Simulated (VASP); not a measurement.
Input of a VASP 6.6.1 run:

Contents of INCAR:

```
ALGO     = Normal         # electronic algorithm
DIPOL    = 0.5 0.5 0.500
EDIFF    = 1E-7           # SCF threshold, eV
EDIFFG   = -0.005         # ionic threshold
ENCUT    = 600            # plane-wave cutoff, eV
GGA      = PE             # functional
IBRION   = 2              # ionic algorithm
IDIPOL   = 3            
ISIF     = 3              # what is computed and relaxed
ISMEAR   = -1             # smearing method
LASPH    = T              # aspherical terms in the spheres
LCHARG   = F              # write CHGCAR
LDIPOL   = T            
LREAL    = F              # projectors in reciprocal space
LWAVE    = F              # write WAVECAR
NELM     = 80             # most SCF steps
NSW      = 80             # ionic steps
PREC     = Accurate       # precision mode
SIGMA    = 0.02           # smearing width, eV
```

KPOINTS

```
k-points
0
Gamma
  12 12 1
```

POSCAR

```
RuIBr
1.0
    3.6691658900      0.0000000000      0.0000000000
   -1.8345829450      3.1775908714      0.0000000000
    0.0000000000      0.0000000000     18.0000000000
Ru Br I
1 1 1
Direct
    0.3333333333      0.6666666667      0.5000000000
    0.6666666667      0.3333333333      0.5995136856
    0.6666666667      0.3333333333      0.4004863144
```

Potentials or basis: VASP PAW PBE potentials, release 64 (Ru_pv, Br, I).

Launch:

```sh
$ cat potpaw_PBE.64/Ru_pv/POTCAR potpaw_PBE.64/Br/POTCAR potpaw_PBE.64/I/POTCAR > POTCAR
$ mpirun -np 1 vasp_std > vasp.out
```

What does it give for the space group after relaxing (to 0.1 Å)?

P3m1 (No. 156).

What does it give for the band gap on the k mesh?

0.59 eV (least direct gap 0.65 eV).

Predict the relaxed cell.

a = 3.757 Å, b = 3.757 Å, c = 16.759 Å, α = 90.00°, β = 90.00°, γ = 120.00°.

The path:
```
step  energy change (eV)  largest force (eV/Å)  pressure (GPa)  volume (Å³)
   1              0.0000                1.4281           -1.40       209.86
   2             -0.2245                1.6656            1.27       191.73
   3             -0.2247                1.6854            1.39       191.14
   4             -0.4056                1.5608            2.03       190.55
   5             -0.4301                1.4589            2.54       190.14
   6             -0.5513                1.0445            0.73       202.46
   7             -0.5513                1.0492            0.69       202.78
   8             -0.5944                0.2670           -0.04       205.48
   9             -0.5958                0.3113           -0.19       206.10
  10             -0.6015                0.1987           -0.08       205.24
  11             -0.6039                0.0562            0.06       204.21
  12             -0.6039                0.0615            0.06       204.24
  13             -0.6041                0.0323            0.02       204.64
  14             -0.6042                0.0172            0.00       204.85
  15             -0.6042                0.0131           -0.01       204.91
  16             -0.6042                0.0051            0.00       204.84
  17             -0.6042                0.0012            0.00       204.85
```

Caveat: the relaxation moved the vacuum too, so the length across it says nothing of the material; spin-orbit coupling is left out, which moves the levels of the heavy elements.

Cost: the PBE cell relaxation behind this (3 atoms in its input) took 25 min of wall time on one MPI rank of virtual AMD Turin. The host was shared, so the time is rough.

Follow-up:

A setting needs another look in the VASP run above. ISIF = 3 relaxes the whole cell, including the vector across the vacuum. That length has no physical value to relax to, so the relaxed volume means nothing, and if the vacuum shrinks the periodic images begin to interact. Only the in-plane vectors should relax.

The run was repeated with this line in the INCAR, all else as before:

```
LATTICE_CONSTRAINTS = .TRUE. .TRUE. .FALSE.
```

|  | first run | second run |
| --- | --- | --- |
| length of the vector across the vacuum (Å) | 16.759 | 18.000 |
| relaxed length of the first cell vector (Å) | 3.757 | 3.758 |
| relaxed length of the second cell vector (Å) | 3.757 | 3.758 |
| gap on the k mesh (eV) | 0.59 | 0.59 |

The first run's third vector and volume are artefacts of the relaxation. The in-plane vectors agree to 0.002 Å, so those stand.

Both runs used VASP 6.6.1, the later one in a build with local bug fixes that don't change this comparison. The second took 16 min on one core of an Intel Xeon 6975P-C, on a shared host.
